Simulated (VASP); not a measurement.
# CaO: formation energy of interstitial H, part 3 of 11

Aim: the formation energy and local structure of interstitial H in CaO. The start is a computed cell from the Materials Project.

VASP 6.6.1, plane waves and PAW; the level of theory is named at each step.

So far. Step 2 (The host at zero pressure): The run ended after 2 ionic steps, 0.006 eV below its first step, once forces and stress met EDIFFG = -0.02. The relaxed cell has a = 4.763 Å (conventional setting).

## (3) Screening in the host (continued)

Level of this step: PBEsol; plane waves and PAW (Ca_pv, O) (VASP).

Parts of OUTCAR (step 3):

```text
  LATTYP: Found a face centered cubic cell.
 ALAT       =     4.7631510244

The static configuration has the point symmetry O_h .

 Found     29 irreducible k-points:

   k-points           NKPTS =     29   k-points in BZ     NKDIM =     29   number of bands    NBANDS=     13

   dimension x,y,z NGX =    24 NGY =   24 NGZ =   24
   dimension x,y,z NGXF=    48 NGYF=   48 NGZF=   48

   ENCUT  =  400.0 eV  29.40 Ry    5.42 a.u.   5.49  5.49  5.49*2*pi/ulx,y,z

   NELECT =      14.0000    total number of electrons

  Total       -0.5787867     -0.5787867     -0.5787867      0.0000000      0.0000000      0.0000000
  in kB      -34.3246431    -34.3246431    -34.3246431      0.0000000      0.0000000      0.0000000
  external PRESSURE =     -34.3246431 kB  Pullay stress =       0.0000000 kB

  energy-cutoff  :      400.00
  volume of cell :       27.02
      direct lattice vectors                 reciprocal lattice vectors
     0.000000000  2.381575512  2.381575512    -0.209945054  0.209945054  0.209945054
     2.381575512  0.000000000  2.381575512     0.209945054 -0.209945054  0.209945054
     2.381575512  2.381575512  0.000000000     0.209945054  0.209945054 -0.209945054

 POSITION                                       TOTAL-FORCE (eV/Angst)
 -----------------------------------------------------------------------------------
      0.00000      0.00000      0.00000        -0.000000     -0.000000     -0.000000
      2.38158      2.38158      2.38158         0.000000      0.000000      0.000000
 -----------------------------------------------------------------------------------
    total drift:                                0.000000     -0.000000      0.000000

 MACROSCOPIC STATIC DIELECTRIC TENSOR (including local field effects in DFT)
 ------------------------------------------------------
           3.857885    -0.000000     0.000000
           0.000000     3.857885     0.000000
           0.000000    -0.000000     3.857885
 ------------------------------------------------------

 PIEZOELECTRIC TENSOR (including local field effects)  for field in x, y, z        (C/m^2)
          XX          YY          ZZ          XY          YZ          ZX
  --------------------------------------------------------------------------------
  x     0.00000     0.00000     0.00000     0.00000     0.00000     0.00000
  y     0.00000     0.00000     0.00000     0.00000     0.00000     0.00000
  z     0.00000     0.00000     0.00000     0.00000     0.00000     0.00000

 BORN EFFECTIVE CHARGES (including local field effects) (in |e|, cummulative output)
 ---------------------------------------------------------------------------------
 ion    1
    1     2.36079     0.00000     0.00000
    2    -0.00000     2.36079     0.00000
    3     0.00000    -0.00000     2.36079
 ion    2
    1    -2.36079    -0.00000    -0.00000
    2     0.00000    -2.36079    -0.00000
    3    -0.00000     0.00000    -2.36079

 Eigenvectors and eigenvalues of the dynamical matrix
 ----------------------------------------------------

   1 f  =    8.188940 THz    51.452626 2PiTHz  273.153629 cm-1    33.866718 meV
             X         Y         Z           dx          dy          dz
      0.000000  0.000000  0.000000    -0.534856    0.000000    0.000000
      2.381576  2.381576  2.381576     0.844943    0.000000    0.000000

   2 f  =    8.188940 THz    51.452626 2PiTHz  273.153629 cm-1    33.866718 meV
             X         Y         Z           dx          dy          dz
      0.000000  0.000000  0.000000     0.000000   -0.413415   -0.339351
      2.381576  2.381576  2.381576     0.000000    0.653096    0.536092

   3 f  =    8.188940 THz    51.452626 2PiTHz  273.153629 cm-1    33.866718 meV
             X         Y         Z           dx          dy          dz
      0.000000  0.000000  0.000000     0.000000   -0.339351    0.413415
      2.381576  2.381576  2.381576     0.000000    0.536092   -0.653096

   4 f/i=    0.006833 THz     0.042936 2PiTHz    0.227938 cm-1     0.028261 meV
             X         Y         Z           dx          dy          dz
      0.000000  0.000000  0.000000     0.295838    0.760936    0.217682
      2.381576  2.381576  2.381576     0.187268    0.481679    0.137794

   5 f/i=    0.006833 THz     0.042936 2PiTHz    0.227938 cm-1     0.028261 meV
             X         Y         Z           dx          dy          dz
      0.000000  0.000000  0.000000     0.000000    0.232392   -0.812357
      2.381576  2.381576  2.381576     0.000000    0.147106   -0.514228

   6 f/i=    0.006833 THz     0.042936 2PiTHz    0.227938 cm-1     0.028261 meV
             X         Y         Z           dx          dy          dz
      0.000000  0.000000  0.000000     0.791460   -0.284429   -0.081367
      2.381576  2.381576  2.381576     0.501001   -0.180046   -0.051506

 MACROSCOPIC STATIC DIELECTRIC TENSOR IONIC CONTRIBUTION
 ------------------------------------------------------
          11.888423    -0.000000     0.000000
          -0.000000    11.888423    -0.000000
           0.000000    -0.000000    11.888423
 ------------------------------------------------------

 ELASTIC MODULI CONTR FROM IONIC RELAXATION (kBar)
 Direction    XX          YY          ZZ          XY          YZ          ZX
 --------------------------------------------------------------------------------
 XX           0.0000      0.0000      0.0000      0.0000      0.0000      0.0000
 YY           0.0000      0.0000      0.0000      0.0000      0.0000      0.0000
 ZZ           0.0000      0.0000      0.0000      0.0000      0.0000      0.0000
 XY           0.0000      0.0000      0.0000      0.0000      0.0000      0.0000
 YZ           0.0000      0.0000      0.0000      0.0000      0.0000      0.0000
 ZX           0.0000      0.0000      0.0000      0.0000      0.0000      0.0000
 --------------------------------------------------------------------------------

 PIEZOELECTRIC TENSOR IONIC CONTR  for field in x, y, z        (C/m^2)
          XX          YY          ZZ          XY          YZ          ZX
  --------------------------------------------------------------------------------
  x     0.00000     0.00000     0.00000     0.00000     0.00000     0.00000
  y     0.00000     0.00000     0.00000     0.00000     0.00000     0.00000
  z     0.00000     0.00000     0.00000     0.00000     0.00000     0.00000

[... 1 part as in an earlier step ...]

[... 3 further parts left out ...]
```

CONTCAR:

```
CaO
   1.00000000000000
     0.0000000000000000    2.3815755122000000    2.3815755122000000
     2.3815755122000000    0.0000000000000000    2.3815755122000000
     2.3815755122000000    2.3815755122000000    0.0000000000000000
  Ca              O
     1     1
Direct
     0.0000000000000000    0.0000000000000000    0.0000000000000000
     0.5000000000000000    0.5000000000000000    0.5000000000000000
```

Energies printed during the response cycles are not total energies of the cell.

Numbers from this step:

```yaml
pressure_of_the_cell: -3.432 GPa
largest_force_of_the_cell: 0 eV/Å
fermi_energy: 2.905 eV
gap_on_the_k_mesh: 3.545 eV
least_direct_gap_on_the_k_mesh: 3.911 eV
```

Electronic dielectric tensor with local fields:

```
3.86 0.00 0.00
0.00 3.86 0.00
0.00 0.00 3.86
```

Ionic part of the static dielectric tensor:

```
11.89  0.00  0.00
 0.00 11.89  0.00
 0.00  0.00 11.89
```

Born effective charge (e), principal values of the symmetric part by kind of site:

```csv
atom,atoms with these values,low,middle,high,mean
Ca1,1,2.36,2.36,2.36,2.36
O2,1,-2.36,-2.36,-2.36,-2.36
```

In full for Ca1:

```
2.36 0.00 0.00
0.00 2.36 0.00
0.00 0.00 2.36
```

Infrared lines, with heights relative to the strongest:

```csv
position (cm⁻¹),lines merged,"squared mode dipole, relative"
273,3,100
```

The electrons screen with a mean of 3.86 and the ions add 11.89; the sum enters the correction.

Measured cost of this study's runs, whether or not they are used above (VASP), all on 8 MPI ranks of AMD EPYC 7R43 (Zen 3), shared host:

| run | level | formula | atoms | charge | k-mesh | cutoff | wall time |
| --- | --- | --- | --- | --- | --- | --- | --- |
| cell relaxation | PBEsol | CaO | 2 | 0 | 7×7×7 | 520 eV | 6 s |
| DFPT phonons and dielectric response | PBEsol | CaO | 2 | 0 | 8×8×8 | 400 eV | 50 s |
| SCF | PBEsol | CaO | 54 | 0 | 2×2×2 | 400 eV | 93 s |
| relaxation of atoms | PBEsol | H | 2 | 0 | 1×1×1 | 400 eV | 4.2 s |
| cell relaxation | PBEsol | Ca | 1 | 0 | 8×8×8 | 400 eV | 5.2 s |
| relaxation of atoms | PBEsol, spin-polarised | O | 2 | 0 | 1×1×1 | 400 eV | 16 s |
| relaxation of atoms | PBEsol, spin-polarised | Ca27HO27 | 55 | +1 | 2×2×2 | 400 eV | 23 min |
| relaxation of atoms | PBEsol, spin-polarised | Ca27HO27 | 55 | 0 | 2×2×2 | 400 eV | 27 min |
| partial density | PBEsol, spin-polarised | Ca27HO27 | 55 | 0 | 2×2×2 | 400 eV | 12 s |
| relaxation of atoms | PBEsol | Ca27HO27 | 55 | -1 | 2×2×2 | 400 eV | 20 min |
| partial density | PBEsol | Ca27HO27 | 55 | -1 | 2×2×2 | 400 eV | 6.6 s |

[end of part 3 of 11]

[Lines on the potential files, build, host, timing and source positions are cut from VASP's logs without a mark.]

[Logs are printed without paths, hosts, clocks, repeated set-up lines and the standing remarks that a program may print on its own settings, such as how far it seeks lower states.]

[Hosts, paths, dates, database ids (printed as entryN), source tags and the programs' standing remarks are cut or masked in the printed files.]

[In band tables of VASP the shares of atoms and orbitals are scaled to a sum of 1 inside the atoms' spheres.]

[Runs that stopped without an error message from VASP are left out.]
